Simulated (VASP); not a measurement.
# Al5P (F-43m) in VASP: notebook

Runs on Al5P. Level: PBE. Tasks: relaxation of cell and atoms, single point.

Program: VASP 6.6.1. These are calculated values, not measurements. Logs are shortened: lines on timing, memory, paths and dates and some standing lists are left out, and cuts for length are marked.

### Step 1. The cell of the first run

It takes space group F-43m (No. 216, cubic). Conventional cell: a = 7.280 Å, b = 7.280 Å, c = 7.280 Å, α = 90.00°, β = 90.00°, γ = 90.00°. Within 4.0 Å of Al (site symmetry -43m) lie 12 Al at 3.02 Å and 4 P at 3.15 Å. Al (site symmetry 3m) has 9 Al at 2.56 to 3.02 Å and 3 P at 3.02 Å within 3.4 Å. P (site symmetry -43m) has 16 Al at 3.02 to 3.15 Å within 4.0 Å.

### Step 2. Relaxation of cell and atoms, PBE

Input file INCAR:

```
SYSTEM = Al5P
  PREC = Accurate
  ENCUT = 600
  EDIFF = 1E-7
  ISMEAR = 0
  SIGMA = 0.1
  LREAL = .FALSE.
  LASPH = .TRUE.
  NELM = 100
  ALGO = Normal
  ISIF = 3
  LWAVE = .FALSE.
  LCHARG = .FALSE.
  GGA = PE
  IBRION = 2
  NSW = 90
  EDIFFG = -0.04
```

Input file KPOINTS:

```
Automatic mesh
0
G
  4 4 4
  0 0 0
```

Input file POSCAR:

```
Al5P
1.0
    0.0000000000      3.6399936100      3.6399936100
    3.6399936100      0.0000000000      3.6399936100
    3.6399936100      3.6399936100      0.0000000000
Al P
5 1
Direct
    0.7500000000      0.7500000000      0.7500000000
    0.3758891600      0.3758891600      0.8723325100
    0.3758891600      0.8723325100      0.3758891600
    0.3758891600      0.3758891600      0.3758891600
    0.8723325100      0.3758891600      0.3758891600
    0.0000000000      0.0000000000      0.0000000000
```

Potentials or basis: VASP PAW PBE potentials, release 64 (Al, P).

On the command line:

```
$ cat potpaw_PBE.64/Al/POTCAR potpaw_PBE.64/P/POTCAR > POTCAR
$ mpirun -np 1 vasp_std > vasp.out
```

OUTCAR:

```text
SYSTEM = Al5P
   PREC = Accurate
   ENCUT = 600
   EDIFF = 1E-7
   ISMEAR = 0
   LREAL = .FALSE.
   LASPH = .TRUE.
   NELM = 100
   ISIF = 3
   GGA = PE
   IBRION = 2
   NSW = 90
   EDIFFG = -0.04

 ion  position               nearest neighbor table
   1  0.750  0.750  0.750-   2 3.02   3 3.02   2 3.02   5 3.02   3 3.02   5 3.02   4 3.02   4 3.02
                             4 3.02   2 3.02   3 3.02   5 3.02   6 3.15   6 3.15   6 3.15   6 3.15
   2  0.376  0.376  0.872-   3 2.56   4 2.56   5 2.56   4 2.59   3 2.59   5 2.59   1 3.02   1 3.02
                             1 3.02   6 3.02   6 3.02   6 3.02
   3  0.376  0.872  0.376-   2 2.56   4 2.56   5 2.56   2 2.59   4 2.59   5 2.59   1 3.02   1 3.02
                             1 3.02   6 3.02   6 3.02   6 3.02
   4  0.376  0.376  0.376-   2 2.56   3 2.56   5 2.56   2 2.59   3 2.59   5 2.59   1 3.02   1 3.02
                             1 3.02   6 3.02   6 3.02   6 3.02
   5  0.872  0.376  0.376-   2 2.56   3 2.56   4 2.56   4 2.59   2 2.59   3 2.59   1 3.02   1 3.02
                             1 3.02   6 3.02   6 3.02   6 3.02
   6  0.000  0.000  0.000-   2 3.02   3 3.02   5 3.02   4 3.02   4 3.02   4 3.02   2 3.02   3 3.02
                             5 3.02   2 3.02   3 3.02   5 3.02   1 3.15   1 3.15   1 3.15   1 3.15

  LATTYP: Found a face centered cubic cell.
 ALAT       =     7.2799872200

  Lattice vectors:

 A1 = (   0.0000000000,   3.6399936100,   3.6399936100)
 A2 = (   3.6399936100,   0.0000000000,   3.6399936100)
 A3 = (   3.6399936100,   3.6399936100,   0.0000000000)

Analysis of symmetry for initial positions (statically):
=====================================================================
 Subroutine PRICEL returns:
 Original cell was already a primitive cell.

 Routine SETGRP: Setting up the symmetry group for a
 face centered cubic supercell.

 Subroutine GETGRP returns: Found 24 space group operations
 (whereof 24 operations were pure point group operations)
 out of a pool of 48 trial point group operations.

The static configuration has the point symmetry T_d .

Analysis of symmetry for dynamics (positions and initial velocities):
=====================================================================
 Subroutine PRICEL returns:
 Original cell was already a primitive cell.

 Routine SETGRP: Setting up the symmetry group for a
 face centered cubic supercell.

 Subroutine GETGRP returns: Found 24 space group operations
 (whereof 24 operations were pure point group operations)
 out of a pool of 48 trial point group operations.

The dynamic configuration has the point symmetry T_d .

 Subroutine INISYM returns: Found 24 space group operations
 (whereof 24 operations are pure point group operations),
 and found     1 'primitive' translations

----------------------------------------------------------------------------------------

                                     Primitive cell

  volume of cell :      96.4566

  direct lattice vectors                    reciprocal lattice vectors
     0.000000000  3.639993610  3.639993610    -0.137362879  0.137362879  0.137362879
     3.639993610  0.000000000  3.639993610     0.137362879 -0.137362879  0.137362879
     3.639993610  3.639993610  0.000000000     0.137362879  0.137362879 -0.137362879

  length of vectors
     5.147728330  5.147728330  5.147728330     0.237919485  0.237919485  0.237919485

  position of ions in fractional coordinates (direct lattice)
     0.750000000  0.750000000  0.750000000
     0.375889160  0.375889160  0.872332510
     0.375889160  0.872332510  0.375889160
     0.375889160  0.375889160  0.375889160
     0.872332510  0.375889160  0.375889160
     0.000000000  0.000000000  0.000000000

  ion indices of the primitive-cell ions
   primitive index   ion index
                 1           1
                 2           2
                 3           3
                 4           4
                 5           5
                 6           6

----------------------------------------------------------------------------------------

 KPOINTS: Automatic mesh

Automatic generation of k-mesh.
 Grid dimensions read from file:
 generate k-points for:    4    4    4

 Generating k-lattice:

  Cartesian coordinates                     Fractional coordinates (reciprocal lattice)
    -0.034340720  0.034340720  0.034340720     0.250000000  0.000000000  0.000000000
     0.034340720 -0.034340720  0.034340720     0.000000000  0.250000000  0.000000000
     0.034340720  0.034340720 -0.034340720     0.000000000  0.000000000  0.250000000

  Length of vectors
     0.059479871  0.059479871  0.059479871

  Shift w.r.t. Gamma in fractional coordinates (k-lattice)
     0.000000000  0.000000000  0.000000000

 Subroutine IBZKPT returns following result:
 ===========================================

 Found      8 irreducible k-points:

 Following reciprocal coordinates:
            Coordinates               Weight
  0.000000  0.000000  0.000000      1.000000
  0.250000  0.000000  0.000000      8.000000
  0.500000  0.000000  0.000000      4.000000
  0.250000  0.250000  0.000000      6.000000
  0.500000  0.250000  0.000000     24.000000
 -0.250000  0.250000  0.000000     12.000000
  0.500000  0.500000  0.000000      3.000000
 -0.250000  0.500000  0.250000      6.000000
   k-points           NKPTS =      8   k-points in BZ     NKDIM =      8   number of bands    NBANDS=     14
   number of dos      NEDOS =    301   number of ions     NIONS =      6
   total plane-waves  NPLWV =  74088
   dimension x,y,z NGX =    42 NGY =   42 NGZ =   42
   dimension x,y,z NGXF=    84 NGYF=   84 NGZF=   84
   ions per type =               5   1
   NGX,Y,Z   is equivalent  to a cutoff of  13.56, 13.56, 13.56 a.u.
   NGXF,Y,Z  is equivalent  to a cutoff of  27.13, 27.13, 27.13 a.u.
 SYSTEM =  Al5P
   PREC   = accura    normal or accurate (medium, high low for compatibility)
   ISTART =      0    job   : 0-new  1-cont  2-samecut
   ICHARG =      2    charge: 1-file 2-atom 10-const
   ISPIN  =      1    spin polarized calculation?
   LNONCOLLINEAR =      F non collinear calculations
   LSORBIT =      F    spin-orbit coupling
   LASPH  =      T    aspherical Exc in radial PAW
   ENCUT  =  600.0 eV  44.10 Ry    6.64 a.u.  10.28 10.28 10.28*2*pi/ulx,y,z
   NELM   =    100;   NELMIN=  2; NELMDL= -5     # of ELM steps
   EDIFF  = 0.1E-06   stopping-criterion for ELM
   LREAL  =      F    real-space projection
   EDIFFG = -.4E-01   stopping-criterion for IOM
   NSW    =     90    number of steps for IOM
   IBRION =      2    ionic relax: 0-MD 1-quasi-New 2-CG
   NFREE  =      1    steps in history (QN), initial steepest desc. (CG)
   ISIF   =      3    stress and relaxation
   ISYM   =      2    0-nonsym 1-usesym 2-fastsym
   POTIM  = 0.5000    time-step for ionic-motion
   TEBEG  =    0.0;   TEEND  =   0.0 temperature during run
   PSTRESS=    0.0 pullay stress
   NELECT =      20.0000    total number of electrons
   NUPDOWN=      -1.0000    fix difference up-down
   EMIN   =  10.00;   EMAX   =-10.00  energy-range for DOS
   EFERMI =   0.00;   METHOD = LEGACY
   ISMEAR =     0;   SIGMA  =   0.10  broadening in eV -4-tet -1-fermi 0-gaus
   EFERMI_NEDOS =   21; number of points for ismear=-14 and -15
   IALGO  =     38    algorithm
   IMIX   =      4    mixing-type and parameters
     AMIX     =   0.40;   BMIX     =  1.00
     AMIX_MAG =   1.60;   BMIX_MAG =  1.00
  volume/ion in A,a.u.               =      16.08       108.49
  Fermi-wavevector in a.u.,A,eV,Ry     =   0.968964  1.831076 12.774385  0.938891
  Thomas-Fermi vector in A             =   2.098977
   LORBIT       =      0    0 simple, 1 ext, 2 COOP (PROOUT), +10 PAW based schemes
   GGA     = PE    functional components
   LHFCALC =     F    Hartree Fock is set to
   AEXX    =    0.0000 exact exchange contribution
   IVDW    =     0    specifies the selected vdW correction
   LEPSILON=     F    determine dielectric tensor
   LRPA    =     F    only Hartree local field effects (RPA)
 conjugate gradient relaxation of ions
 non-spin polarized calculation
 Gauss-broadening in eV      SIGMA  =   0.10
  energy-cutoff  :      600.00
  volume of cell :       96.46
 maximum number of plane-waves:      3250
 NGX is ok and might be reduce to    42
   NGX = 21   NGY = 21   NGZ = 21

--------------------------------------- Ionic step        1  -------------------------------------------

 number of electron      19.9999999 magnetization

 Free energy of the ion-electron system (eV)
  ---------------------------------------------------
  ext. energy  EPLUGINS =         0.00000000
  ---------------------------------------------------
  free energy    TOTEN  =       -22.00812021 eV

  energy without entropy =      -21.97004993  energy(sigma->0) =      -21.98908507

------------------------ aborting loop because EDIFF is reached ----------------------------------------

  FORCE on cell =-STRESS in cart. coord.  units (eV):
  Direction    XX          YY          ZZ          XY          YZ          ZX
  --------------------------------------------------------------------------------------
  -------------------------------------------------------------------------------------
  Total        3.1215365      3.1215365      3.1215365      0.0000000      0.0000000     -0.0000000
  in kB       51.8498069     51.8498069     51.8498069      0.0000000      0.0000000     -0.0000000
  external PRESSURE =      51.8498069 kB  Pullay stress =       0.0000000 kB

 VOLUME and BASIS-vectors are now :
 -----------------------------------------------------------------------------
  energy-cutoff  :      600.00
  volume of cell :       96.46
      direct lattice vectors                 reciprocal lattice vectors
     0.000000000  3.639993610  3.639993610    -0.137362879  0.137362879  0.137362879
     3.639993610  0.000000000  3.639993610     0.137362879 -0.137362879  0.137362879
     3.639993610  3.639993610  0.000000000     0.137362879  0.137362879 -0.137362879
[... 41 lines left out ...]
 POSITION                                       TOTAL-FORCE (eV/Angst)
 -----------------------------------------------------------------------------------
      5.59703      5.59703      5.59703        -0.000000     -0.000000     -0.000000
      4.66110      4.66110      2.80161        -0.017108     -0.017108      0.017108
      4.66110      2.80161      4.66110        -0.017108      0.017108     -0.017108
      2.80161      2.80161      2.80161         0.017108      0.017108      0.017108
      2.80161      4.66110      4.66110         0.017108     -0.017108     -0.017108
      7.46270      7.46270      7.46270        -0.000000     -0.000000     -0.000000
 -----------------------------------------------------------------------------------
    total drift:                               -0.000002     -0.000002     -0.000002

  FREE ENERGIE OF THE ION-ELECTRON SYSTEM (eV)
  ---------------------------------------------------
  free  energy   TOTEN  =       -22.1132021683 eV

  energy  without entropy=      -22.0894729642  energy(sigma->0) =      -22.10133757

--------------------------------------- Ionic step        3  -------------------------------------------

 number of electron      20.0000001 magnetization

 Free energy of the ion-electron system (eV)
  ---------------------------------------------------
  ext. energy  EPLUGINS =         0.00000000
  ---------------------------------------------------
  free energy    TOTEN  =       -22.11408087 eV

  energy without entropy =      -22.08917709  energy(sigma->0) =      -22.10162898

 E-fermi :   7.6179     XC(G=0): -10.1319

 val. band max:        7.6100733796   @ k =   0.5000   0.5000   0.0000
 cond. band min:       7.6662083550   @ k =   0.2500   0.2500   0.0000
 fundamental gap:      0.0561349754
 Fermi energy:         7.6178535809

 k-point     1 :       0.0000    0.0000    0.0000
  band No.  band energies     occupation
      1      -4.4725      2.00000
      2       0.1516      2.00000
      3       3.1227      2.00000
      4       3.6753      2.00000
      5       3.6753      2.00000
      6       3.6753      2.00000
      7       4.8046      2.00000
      8       4.8046      2.00000
      9       4.8046      2.00000
     10       5.6010      2.00000
     11       6.5265      2.00000
     12       6.5265      2.00000
     13       6.5265      2.00000
     14       7.1386      2.00000

 k-point     2 :       0.2500    0.0000    0.0000
  band No.  band energies     occupation
      1      -4.0704      2.00000
      2      -0.6267      2.00000
      3       1.7241      2.00000
      4       3.3049      2.00000
      5       3.3049      2.00000
      6       3.3591      2.00000
      7       4.7753      2.00000
      8       4.7753      2.00000
      9       5.0987      2.00000
     10       6.1374      2.00000
[... 126 lines left out ...]
 POSITION                                       TOTAL-FORCE (eV/Angst)
 -----------------------------------------------------------------------------------
      5.58513      5.58513      5.58513        -0.000000      0.000000     -0.000000
      4.65089      4.65089      2.79595        -0.011154     -0.011154      0.011154
      4.65089      2.79595      4.65089        -0.011154      0.011154     -0.011154
      2.79595      2.79595      2.79595         0.011154      0.011154      0.011154
      2.79595      4.65089      4.65089         0.011154     -0.011154     -0.011154
      0.00000      0.00000      0.00000        -0.000000      0.000000     -0.000000
 -----------------------------------------------------------------------------------
    total drift:                               -0.000002     -0.000002     -0.000002

  FREE ENERGIE OF THE ION-ELECTRON SYSTEM (eV)
  ---------------------------------------------------
  free  energy   TOTEN  =       -22.1140808704 eV

  energy  without entropy=      -22.0891770945  energy(sigma->0) =      -22.10162898

 reached required accuracy - stopping structural energy minimisation
```

Wall time 45 s (1 thread of Intel Xeon Platinum 8259CL at 2.50GHz (Skylake/Cascade Lake), shared host); peak memory 0.25 GiB.

Results:

```yaml
Free_energy: -22.1141 eV
Relaxed_volume: 17.21 Å³/atom
Relaxed_cell: a = 5.266 Å, b = 5.266 Å, c = 5.266 Å, α = 60.00°, β = 60.00°, γ = 60.00°
Space_group_after_relaxing_to_0.05_Å: F-43m (No. 216)
Energy_gained_by_relaxing: 17.7 meV/atom
Ionic_steps: 3
Pressure_after_relaxing: 0.0 GPa
Largest_force_after_relaxing: 0.019 eV/Å
```

Forces on the atoms (eV/Å):
```
Al   0.000  0.000  0.000
Al  -0.011 -0.011  0.011
Al  -0.011  0.011 -0.011
Al   0.011  0.011  0.011
Al   0.011 -0.011 -0.011
P    0.000  0.000  0.000
```

Step by step:
| step | energy change (eV) | largest force (eV/Å) | pressure (GPa) | volume (Å³) |
| --- | --- | --- | --- | --- |
| 1 | 0.0000 | 0.1241 | 5.18 | 96.46 |
| 2 | -0.1051 | 0.0296 | -0.41 | 103.90 |
| 3 | -0.1060 | 0.0193 | 0.02 | 103.24 |

Final structure:
```
Al P
1.0
     0.00000    3.72342    3.72342
     3.72342    0.00000    3.72342
     3.72342    3.72342    0.00000
Al P
5 1
Direct
  0.75000 0.75000 0.75000
  0.37545 0.37545 0.87364
  0.37545 0.87364 0.37545
  0.37545 0.37545 0.37545
  0.87364 0.37545 0.37545
  0.00000 0.00000 0.00000
```

Levels at points of the mesh, in eV from the Fermi level:
```csv
k point,band 8,band 9,band 10,band 11,band 12,band 13
"(0.00, 0.00, 0.00)",-2.81,-2.81,-2.02,-1.09,-1.09,-1.09
"(0.50, 0.00, 0.00)",-3.66,-0.84,0.24,0.61,0.61,1.41
"(0.50, 0.50, 0.00)",-0.01,0.20,0.20,1.96,1.99,2.02
```

Caveat: the k points lie up to 0.37 Å⁻¹ apart in the final cell; the bands computed are all filled at some k points, so no gap is given.

### Step 3. Single point, PBE

Input file INCAR:

```
  PREC = Accurate
  ENCUT = 520
  EDIFF = 1E-6
  ISMEAR = 0
  SIGMA = 0.1
  LREAL = F
  LASPH = T
  NELM = 80
  ALGO = Normal
  ISIF = 2
  LWAVE = F
  LCHARG = F
  GGA = PE
  NBANDS = 19
```

Input file KPOINTS:

```
Automatic mesh
0
Gamma
  4 4 4
```

POSCAR is that of step 2.

Potentials or basis: VASP PAW PBE potentials, release 64 (Al, P).

On the command line:

```
$ cat potpaw_PBE.64/Al/POTCAR potpaw_PBE.64/P/POTCAR > POTCAR
$ mpirun -np 1 vasp_std > vasp.out
```

Run time: 14 s. Hardware: 1 thread of Intel Xeon Platinum 8488C (Sapphire Rapids), shared host; peak memory 0.22 GiB.

It converged, with:

```
Free energy            : -22.0272 eV
Pressure               : 5.1 GPa
Largest force          : 0.125 eV/Å
Band gap on the k mesh : zero (band 10 reaches 9.35 eV, above the bottom of band 11 at 6.79 eV)
```

Forces on the atoms (eV/Å):
```
Al   0.000  0.000  0.000
Al   0.072  0.072 -0.072
Al   0.072 -0.072  0.072
Al  -0.072 -0.072 -0.072
Al  -0.072  0.072  0.072
P    0.000  0.000  0.000
```

Levels at points of the mesh, in eV from the Fermi level:
| k point | band 8 | band 9 | band 10 | band 11 | band 12 | band 13 |
| --- | --- | --- | --- | --- | --- | --- |
| (0.00, 0.00, 0.00) | -2.99 | -2.99 | -1.97 | -1.15 | -1.15 | -1.15 |
| (0.50, 0.00, 0.00) | -3.87 | -0.94 | 0.43 | 0.58 | 0.58 | 1.40 |
| (0.50, 0.50, 0.00) | -0.01 | 0.15 | 0.15 | 1.89 | 1.97 | 2.10 |

Caveat: the k points lie up to 0.37 Å⁻¹ apart.

Refining the calculation:

There is a warning in the output of one of the VASP runs behind these results (Al5P, PBE, 4×4×4 mesh):

```
Your highest band is occupied at some k-points! Unless you are
performing a calculation for an insulator or semiconductor, without
unoccupied bands, you have included TOO FEW BANDS!! Please increase
the parameter NBANDS in file INCAR to ensure that the highest band
is unoccupied at all k-points. It is always recommended to include
a few unoccupied bands to accelerate the convergence of
molecular-dynamics runs (even for insulators or semiconductors),
since the presence of unoccupied bands improves wavefunction
prediction and helps to suppress 'band-crossings'.
```

With 14 bands the highest one wasn't always empty. A run without an empty band can't tell whether further states should be occupied, and if they should, its results are off.

So the calculation was run again with this line in the INCAR, all else as before:

```
NBANDS = 20
```

The warning no longer appears.

|  | first run | second run |
| --- | --- | --- |
| energy per atom, σ → 0 (eV) | -3.6836 | -3.6860 |
| relaxed volume per atom (Å³) | 17.21 | 17.18 |
| relaxed length of the first cell vector (Å) | 5.266 | 5.263 |

With the change the energy per atom falls by 0.0024 eV. As far as this setting goes, the second run's values are the better ones. The other settings and the input cell are as before, and weren't tested.

Both runs used VASP 6.6.1, the later one in a build with local bug fixes that don't change this comparison. The second took 33 s on one core of an Intel Xeon 6975P-C, on a shared host.
